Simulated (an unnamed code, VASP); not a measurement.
# Cross-check of K2RbCoF6 between VASP and the unnamed code, part 2 of 2

Wanted: the spread between two codes on one cell, functional and k mesh. The cell is taken from a series of runs on this material, whose earlier steps may have relaxed, scaled, displaced or heated it; both programs get it as it stands.

VASP 6.6.1 and the unnamed code.

So far: Set-up; VASP: G0W0 gap, HSE06 form with 10 % exact exchange, screening 0.2078 1/A.

In doubt: one-shot GW on d or f shells is unsure, so the values of those runs are not to be relied on.

## Step 3: unnamed code: G0W0 gap, HSE06 form with 10 % exact exchange, screening 0.2078 1/A

Level of this step: the unnamed code beside VASP: G0W0 on Kohn-Sham DFT, plane waves, HSE06 form with 10 % exact exchange, screening 0.2078 1/A (unnamed code).

The unnamed code runs on its PAW soft_1 files.

The same cell, functional and mesh now go to the unnamed code, which takes its cutoff from its data sets.

File input.yaml:

```yaml
crystal:
  lattice:
    - [0.0, 4.4773684629, 4.4773684629]
    - [4.4773684629, 0.0, 4.4773684629]
    - [4.4773684629, 4.4773684629, 0.0]
  atoms:
    - { symbol: K, position: [0.75, 0.75, 0.75] }
    - { symbol: K, position: [0.25, 0.25, 0.25] }
    - { symbol: Rb, position: [0.5, 0.5, 0.5] }
    - { symbol: Co, position: [0.0, 0.0, 0.0] }
    - { symbol: F, position: [0.791258, 0.208742, 0.208742] }
    - { symbol: F, position: [0.208742, 0.208742, 0.791258] }
    - { symbol: F, position: [0.208742, 0.791258, 0.791258] }
    - { symbol: F, position: [0.208742, 0.791258, 0.208742] }
    - { symbol: F, position: [0.791258, 0.208742, 0.791258] }
    - { symbol: F, position: [0.791258, 0.791258, 0.208742] }
kpoints:
  mp_grid: { grid: [2, 2, 2] }
hamiltonian:
  xc:
    exchange: pbe
    correlation: pbe
    exx: { coeff: 0.1, omega: 0.2078 }
  pseudopotentials: { kind: paw, paw: { folder: soft_1 } }
scf:
  occupations: { method: fixed }
gw:
  n_empty_bands: 748
  ecut_chi: 150.0
  qp_bands: [v3, c3]
  qp_kpoints: band_edges
  screening: { model: contour_deformation }
```

Launch:

```bash
$ dft run input.yaml --threads 2 --pin off --max-ram 92160MiB --backend cuda --events-out ev --progress --plain --runs-dir out --devices 1 --max-vram 13GiB
```

Numbers of over 12 decimals in the logs are rounded to 6 here.

The program printed:

```text
GPUs: using 1 of 1 available (devices: 1).
Engine: dft, x86_64-unknown-linux-gnu
Pseudopotentials: kind: paw
Pseudopotential: K, paw, valence charge 9, recommended cutoff 420 eV (normal), soft_1/K.paw
Pseudopotential: Rb, paw, valence charge 9, recommended cutoff 420 eV (normal), soft_1/Rb.paw
Pseudopotential: Co, paw, valence charge 17, recommended cutoff 420 eV (normal), soft_1/Co.paw
Pseudopotential: F, paw, valence charge 7, recommended cutoff 420 eV (normal), soft_1/F.paw
Functional definition: unnamed
  parameter a_1 = 0.1
  parameter omega_1 = 0.2078/angstrom
  exchange = pbe_x + (-a_1)*pbe_x_sr(omega_1) + a_1*exact_x_sr(omega_1)
  correlation = pbe_c
davidson cushion auto → on  (no smearing: the cushion is to keep the highest requested band from converging to the state above it; pin scf.eigensolver.cushion to override)
device memory: the entry about to start is reckoned to put 2.6 GiB on a device that reports 48.9 GiB free (of which the cap on the GPU budget leaves the run 13.0 GiB)
GPU FFT provider: cuFFT
GPU libraries: cuBLAS 13.8.2, cuFFT 12.4.0, cuSOLVER 12.3.4
Crystal: 10 atoms, lattice volume = 179.514 Å³
Basis set: ecut = 420 eV, 3479 PW (Γ)
Bands: 53, of which v1, the nominal top of the filled ones, is band 43 counted from 1 (42 counted from 0)
Symmetry: 48 space group operations
Space group: Fm-3m (ITA 225), of the structure as read, at distance tolerance 5.6e-5 Å
k-points: 3 of 8
Non-local potential: K, projectors of the file, l = 0: 3, l = 1: 2, l = 2: 2
Non-local potential: Rb, projectors of the file, l = 0: 3, l = 1: 2, l = 2: 2
Non-local potential: Co, projectors of the file, l = 0: 3, l = 1: 2, l = 2: 3, l = 3: 1
Non-local potential: F, projectors of the file, l = 0: 2, l = 1: 2, l = 2: 1
PAW form: soft (Blöchl's): semilocal exchange-correlation on the pseudo side does not see the compensation charge
PAW frozen core: K, regenerated for the run's functional, and the local potential with it (the file was generated under x = pbe(κ = 0.804, μ = 0.219515), c = pbe(β = 0.066725))
PAW frozen core: Rb, regenerated for the run's functional, and the local potential with it (the file was generated under x = pbe(κ = 0.804, μ = 0.219515), c = pbe(β = 0.066725))
PAW frozen core: Co, regenerated for the run's functional, and the local potential with it (the file was generated under x = pbe(κ = 0.804, μ = 0.219515), c = pbe(β = 0.066725))
PAW frozen core: F, regenerated for the run's functional, and the local potential with it (the file was generated under x = pbe(κ = 0.804, μ = 0.219515), c = pbe(β = 0.066725))
PAW one-centre angular grid: K, 110 points (default); XC on 64 Gauss nodes
PAW one-centre angular grid: Rb, 110 points (default); XC on 64 Gauss nodes
PAW one-centre angular grid: Co, 590 points (default); XC on 64 Gauss nodes
PAW one-centre angular grid: F, 110 points (default); XC on 64 Gauss nodes
Initial density: superposition of atomic densities (chi_scale 0.1, normalization cell, long waves kept (reshape's long-wave potential 0.03 eV rms))
Initial wavefunctions: pseudopotential atomic-orbital guess
GPU buffer pool allocated for 91125 grid points (all kernels)
GPU transforms: local potential and band sums: pruned to the plane-wave sphere, on 45×45×45
Functional: x = pbe(κ = 0.804, μ = 0.219515), c = pbe(β = 0.066725), warm-up for x = pbe(κ = 0.804, μ = 0.219515) + 0.1 (exact − pbe) at short range (hse, ω = 0.2078 Å⁻¹), c = pbe(β = 0.066725)
SCF iter   1: F=—  HF=-16349.334414 eV  |F-HF|=—  |Δ(HF+E_count)|=         —  Δρ=3.22e-1  dr2=1.48e2  ethr=1.00e-1  ⟨swp⟩=8.0  Hψ=545  notcnv=0
preconditioner: auto → none  [insulator: Δε(μ)=0.024 eV  Ē_g=13.339 eV  n_scr=50 (ndim 8)  ℏωp=23.5 eV  f_vac=0.031]
SCF iter   2: F=—  HF=-16461.922698 eV  |F-HF|=—  |Δ(HF+E_count)|=    1.13e2  Δρ=6.44e-1  dr2=7.29e2  ethr=1.00e-1  ⟨swp⟩=5.7  Hψ=506  notcnv=0  recentre
iter 3 solved again at ethr=5.54e-3 eV; its pass at ethr=1.00e-1 eV (dr2=4.77e0 eV) is discarded
SCF iter   3: F=—  HF=-16327.616995 eV  |F-HF|=—  |Δ(HF+E_count)|=    1.34e2  Δρ=5.78e-2  dr2=4.88e0  ethr=5.54e-3  ⟨swp⟩=3.0  Hψ=867  notcnv=0
SCF iter   4: F=—  HF=-16326.841603 eV  |F-HF|=—  |Δ(HF+E_count)|=   7.75e-1  Δρ=3.15e-2  dr2=7.90e-1  ethr=5.54e-3  ⟨swp⟩=3.0  Hψ=360  notcnv=0
SCF iter   5: F=—  HF=-16326.842879 eV  |F-HF|=—  |Δ(HF+E_count)|=   1.28e-3  Δρ=6.84e-3  dr2=7.12e-2  ethr=9.18e-4  ⟨swp⟩=3.0  Hψ=476  notcnv=0
SCF iter   6: F=—  HF=-16326.829455 eV  |F-HF|=—  |Δ(HF+E_count)|=   1.34e-2  Δρ=5.17e-3  dr2=5.01e-2  ethr=8.28e-5  ⟨swp⟩=4.0  Hψ=463  notcnv=0
SCF iter   7: F=—  HF=-16326.820934 eV  |F-HF|=—  |Δ(HF+E_count)|=   8.52e-3  Δρ=1.65e-3  dr2=5.46e-3  ethr=5.82e-5  ⟨swp⟩=3.0  Hψ=368  notcnv=0
SCF iter   8: F=—  HF=-16326.819036 eV  |F-HF|=—  |Δ(HF+E_count)|=   1.90e-3  Δρ=5.96e-4  dr2=5.78e-4  ethr=6.35e-6  ⟨swp⟩=4.0  Hψ=452  notcnv=0
[...]
GPU transforms: local potential and band sums: pruned to the plane-wave sphere, on 45×45×45
Functional: x = pbe(κ = 0.804, μ = 0.219515) + 0.1 (exact − pbe) at short range (hse, ω = 0.2078 Å⁻¹), c = pbe(β = 0.066725)
[...]
GPU transforms: local potential and band sums: pruned to the plane-wave sphere, on 45×45×45
Exchange kernel: α = 0.1000, screened, ω = 0.2078 Å⁻¹, Wigner–Seitz truncation, v(0) = 970.3160 eV·Å³, q-mesh 2×2×2, nearest image of the exchange supercell L = 12.66 Å, pair-density grid 24×24×24, without the augmentation charges, whose exchange is taken in its separable form by FFT convolution over the k-point mesh (sized by the pseudopotential files, 36×36×36 at the most), smooth part of the exact exchange by density-matrix convolution in up to 1.18 GiB of GPU memory as planned if the GPU has room (build and FFT work areas not counted)
Frozen-core exchange: fock
SCF iter   1: F=—  HF=-16327.566385 eV  |F-HF|=—  |Δ(HF+E_count)|=         —  Δρ=1.86e-5  dr2=5.48e-7  ethr=7.31e-8  ⟨swp⟩=3.0  Hψ=378  notcnv=0
preconditioner: auto → none  [insulator: Δε(μ)=3.068 eV  Ē_g=15.874 eV  n_scr=50 (ndim 8)  ℏωp=23.8 eV  f_vac=0.192]
iter 2 solved again at ethr=3.07e-11 eV; its pass at ethr=5.27e-10 eV (dr2=2.64e-8 eV) is discarded
SCF iter   2: F=-16327.566385 eV  HF=-16327.566386 eV  |F-HF|=1.16e-8  |Δ(HF+E_count)|=   1.75e-8  Δρ=6.03e-6  dr2=3.82e-8  ethr=3.07e-11  ⟨swp⟩=3.3  Hψ=845  notcnv=0
SCF 3 converged in 2 iterations: F = -16327.566385 eV  dr2 = 3.82e-8
hybrid outer 2: dexx = +7.790e-8 eV, tail = 8.28e-8 eV, Δε = 1.67e-3 eV (about 1.77e-4 eV left of the loop's levels)
device memory: the entry about to start is reckoned to put 4.4 GiB on a device that reports 52.6 GiB free (of which the cap on the GPU budget leaves the run 13.0 GiB)
NSCF: frozen V_eff on 3 k-points
Exchange-term sweep: 0 of 3 (spin, k) points
Exchange-term sweep: 1 of 3 (spin, k) points
Exchange-term sweep: 2 of 3 (spin, k) points
Exchange-term sweep: 3 of 3 (spin, k) points
G₀W₀ screening: q 1/3
[... further progress lines ...]
device memory: the entry about to start is reckoned to put 1.2 GiB on a device that reports 35.3 GiB free (of which the cap on the GPU budget leaves the run 13.0 GiB)
NSCF: frozen V_eff on 1 k-points
device memory: the entry about to start is reckoned to put 1.2 GiB on a device that reports 33.1 GiB free (of which the cap on the GPU budget leaves the run 13.0 GiB)
NSCF: frozen V_eff on 1 k-points
hybrid SCF converged: 2 outer / 9 inner (+9 warm-up), last move |dexx| = 7.79e-8 eV, tail = 8.28e-8 eV
Stability not checked: this state was not tested for a lower state beside it, because the functional holds exact exchange (a hybrid, or Hartree-Fock), whose exchange loop this test does not read (fock_operator; see scf.lower_state_search)
Free energy (F): -16327.566386 eV
Frozen-core exchange: fock
Harris-Foulkes:  -16327.566386 eV  (|F-HF|=1.16e-8)
Internal energy: -16327.566386 eV  (E = F + TS)
E sigma→0 (E₀):  -16327.566386 eV
Fermi energy:    2.693806 eV
--- Per-component energies (eV) ---
  E_band       = -1069.928883
  E_kinetic    = 2167.977430
  E_local      = -11188.929305  (includes V_loc(G=0)·N_el)
  E_nonlocal   = 1163.297070
  E_hartree    = 4561.951490
  E_xc         = -874.697036
  E_vxc        = -1076.197307  (∫ρ·V_xc dr)
  E_exx        = -124.763466  (= α·E_x^exact, valence–valence)
  E_paw        = -6934.254325  (= ΣΔE_a)
  E_vpaw       = -1010.448382  (= ΣTr[D̂ρ^β])
  E_aug_tail   = 0.004096  (compensation charges beyond the density's cutoff)
  E_ewald      = -5097.733704
  E_core_change = -0.418637  (= ΣΔE_core)
  E_smearing   = -0.000000  (= −TS)
  E_closure    = -0.000000  (closes the sum)
  Σ components = -16327.566386   (vs F -16327.566386, Δ=0.00e0)
--- Band table (eV) ---
  k-point 0: bands = [... 39 lower, 0.6808, 2.6015, 2.6015, 2.6015, 5.8230, 5.8230, 7.6655, 10.7128, ... 1 higher]
  k-point 1: bands = [... 39 lower, 0.6146, 2.6360, 2.6568, 2.6568, 5.9755, 5.9755, 9.4765, 9.6996, ... 1 higher]
  k-point 2: bands = [... 39 lower, 0.6732, 2.5705, 2.6938, 2.6938, 5.7615, 5.8324, 9.7547, 10.3000, ... 1 higher]
  guard bands above this table: 5 of the run's 53 bands. The solve was not asked for them (output.publish_guard_bands: true or output.eigenvalues: true publishes all)
--- G₀W₀: contour deformation, 6 samples at zero and on the imaginary axis and 2 off it, 8 q-points, 748 empty bands' worth ---
  eigenvalues of the whole cell's RPA ε∞ on this k-mesh (on a slab, of 1 + 4πα/V) = 2.0430, 2.0430, 2.0430; static W/v taken at q = 0 is 0.489472
  bands read: the sum over 791 bands ends inside a degenerate multiplet in 3 slots, whose members it reads at an even weight; the widest, k=0: bands 791 to 793 (counted from 1) at 1/3 each
  gw.qp_kpoints: band_edges: 3 of 3 stored k-points solved, in 1 pass; an edge of the gap read off the rows below is read off those points alone
    ik  band        ε_KS         Σx   Σc(E_QP)       V_xc       Z   E_QP_lin       E_QP  E_QP is
     0    41      2.6015   -41.8365     7.5853   -33.4877  0.7303     1.8269     1.8380  root
     0    42      2.6015   -41.8365     7.5853   -33.4877  0.7303     1.8269     1.8380  root
     0    43      2.6015   -41.8365     7.5853   -33.4877  0.7303     1.8269     1.8380  root
     0    44      5.8230   -23.3210    -6.2004   -31.7596  0.7472     8.1396     8.0613  root
     0    45      5.8230   -23.3210    -6.2004   -31.7596  0.7472     8.1396     8.0613  root
     0    46      7.6655    -4.5225    -3.0193    -8.4184  0.8853     8.5473     8.5421  root
     1    41      2.6360   -41.9222     7.5832   -33.5760  0.7308     1.8620     1.8730  root
     1    42      2.6568   -41.9979     7.5886   -33.6437  0.7311     1.8802     1.8912  root
     1    43      2.6568   -41.9979     7.5886   -33.6437  0.7311     1.8802     1.8912  root
     1    44      5.9755   -23.7796    -6.1431   -32.1586  0.7445     8.2920     8.2114  root
     1    45      5.9755   -23.7796    -6.1431   -32.1586  0.7445     8.2920     8.2114  root
     1    46      9.4765    -5.8388    -2.9403    -9.8195  0.8734    10.5257    10.5169  root
     2    41      2.5705   -41.7460     7.5889   -33.4002  0.7297     1.8027     1.8136  root
     2    42      2.6938   -42.0891     7.5859   -33.7368  0.7316     1.9166     1.9275  root
     2    43      2.6938   -42.0891     7.5859   -33.7368  0.7316     1.9166     1.9275  root
     2    44      5.7615   -22.8923    -6.1807   -31.2840  0.7500     8.0473     7.9725  root
     2    45      5.8324   -23.4086    -6.2122   -31.8631  0.7466     8.1536     8.0747  root
     2    46      9.7547    -5.7366    -2.9108    -9.7690  0.8745    10.8864    10.8763  root
```

The job ended after 39 s (1 × NVIDIA H100 80GB HBM3 (shared by up to 6 runs) with 2 threads of AMD EPYC 7R13 (Zen 3), shared host; peak memory 1.7 GiB).

In the SCF lines HF is the Harris–Foulkes energy and dr2 the Hartree energy of the density residual, in eV; the loop may stop once dr2 is under the threshold and the program's other checks hold. Hψ counts applications of the Hamiltonian.

## Step 4: Side by side

Known differences besides the potentials themselves: exact exchange at q = 0 is treated differently, which shows on coarse meshes; VASP keeps PBE cores, the unnamed code makes them for the functional; fixed occupations in the unnamed code, narrow Gaussian smearing in VASP; the cutoff is 420 eV in the unnamed code and 520 eV in VASP; the unnamed code integrates over frequency by contour deformation, VASP on a grid of NOMEGA points; the unnamed code's G0W0 levels solve the quasiparticle equation, VASP's are linearised. Total energies have different zeros and are not compared.

Both answers:

```tsv
quantity	unnamed code	VASP	difference
G0W0 gap on the mesh (eV)	6.04	7.70	-1.65
Kohn-Sham gap under it (eV)	3.07	5.42	-2.36
```

## Step 5: What came out

* difference in G0W0 gap on the mesh (G0W0 gap, HSE06 form with 10 % exact exchange, screening 0.2078 1/A): -1.7 eV

What this shows: The difference in G0W0 gap on the mesh is -1.7 eV (G0W0 gap, HSE06 form with 10 % exact exchange, screening 0.2078 1/A). Part of the difference in the G0W0 gap can come from VASP's linearised levels. Such differences can come from data sets, numerical settings and the points named under the comparisons, not from the functional's error against experiment.

## Correction: the share of exact exchange, and the frequency grid

The main run discussed here is shown in an earlier part, not in this one.

The two programs did not start from the same functional. The comparison was meant to have 10 % exact exchange, as the headings say and as the unnamed code was given, but the INCAR of VASP's G0W0 run has AEXX = 0.25. That is a valid input, so VASP had no reason to object, and the first comparison says nothing about the programs. The ground state, the empty bands and the GW step all have to be run again with the right share.

The frequency grid is coarse too. The input set NOMEGA = 64 and nothing else about the grid, which reaches 272 eV with a spacing of 2.30 eV near 10 eV. Unless CSHIFT is set, fewer frequencies also mean a wider broadening of the response, and a wide broadening shifts the quasiparticle levels.

The rerun takes more frequencies, sets the end of the grid's dense part (OMEGAMAX), and fixes CSHIFT so that grid and broadening can be tested one at a time. After a fresh ground state and empty bands, the GW step runs with these changes:

```diff
-AEXX = 0.25
+AEXX = 0.1
-HFSCREEN = 0.2
+HFSCREEN = 0.2078
-NBANDS = 791
+NBANDS = 792
-NOMEGA = 64
+NOMEGA = 384
+MAXMEM = 1400
+OMEGAMAX = 30
+CSHIFT = 0.2
```

MAXMEM only caps each rank's memory. NBANDS is rounded up to a multiple of the ranks. Started by `mpirun -np 24 vasp_std`, it gives these band edges in OUTCAR:

```text
 k-point   3 :       0.5000    0.5000    0.0000
  band No.  KS-energies  QP-energies   sigma(KS)   V_xc(KS)     V^pw_x(r,r')   Z            occupation Imag(sigma)
    ...
     43       0.2074      -0.6333     -30.3086     -29.1564     -37.4793       0.7296       2.0000       0.0579
     44       3.2725       5.5635     -23.5336     -26.5721     -18.1650       0.7540       0.0000      -0.0618
```

The series that tests it:

| run | NOMEGA | OMEGAMAX (eV) | CSHIFT (eV) | spacing near 10 eV (eV) | gap (eV) |
| --- | --- | --- | --- | --- | --- |
| first run | 64 | default | default | 2.30 | 7.697 |
| with AEXX mended | 64 | default | default | 1.30 | 6.383 |
| test | 192 | 30 | 0.4 | 0.30 | 6.163 |
| test | 192 | 30 | 0.2 | 0.30 | 6.199 |
| rerun | 384 | 30 | 0.2 | 0.15 | 6.197 |
| test | 384 | 30 | 0.1 | 0.15 | 6.274 |

Doubling the grid from 192 to 384 points moves the gap by 2 meV. Halving the broadening from 0.4 to 0.2 eV moves it by 37 meV, and halving it again by 77 meV. So the frequency integration is still uncertain by about 0.16 eV. Differences are taken before rounding. The first run was on 1 × NVIDIA H100 80GB HBM3 (shared with other runs) with 1 MPI rank × 3 threads of AMD EPYC 7R13 (Zen 3), shared host. The new runs used another build of VASP 6.6.1, on 24 MPI ranks of AMD EPYC (Zen 3) in a virtual machine, shared host.

The quasiparticle gap on this mesh is 6.20 eV, not 7.70 eV: the first set-up put it 1.50 eV (24 %) too high. The reruns keep the bands, response cutoff and k mesh of the first, so they say nothing about convergence in those.

Beside the unnamed code, whose run is unchanged:

| quantity (eV) | unnamed code | VASP, first | VASP, rerun | difference, first | difference, rerun |
| --- | --- | --- | --- | --- | --- |
| G0W0 gap | 6.04 | 7.70 | 6.20 | -1.65 | -0.15 |
| starting gap | 3.07 | 5.42 | 3.07 | -2.36 | 0.00 |

The two programs' G0W0 gaps were 1.65 eV apart, and now are 0.15 eV apart. Most of the first difference came from VASP's set-up.

[Lines on the potential files, build, host, timing and source positions are cut from VASP's logs without a mark.]

[Logs are printed without paths, hosts, clocks, repeated set-up lines and the standing remarks that a program may print on its own settings, such as how far it seeks lower states.]

[Hosts, paths, dates, database ids (printed as entryN), source tags and the programs' standing remarks are cut or masked in the printed files.]
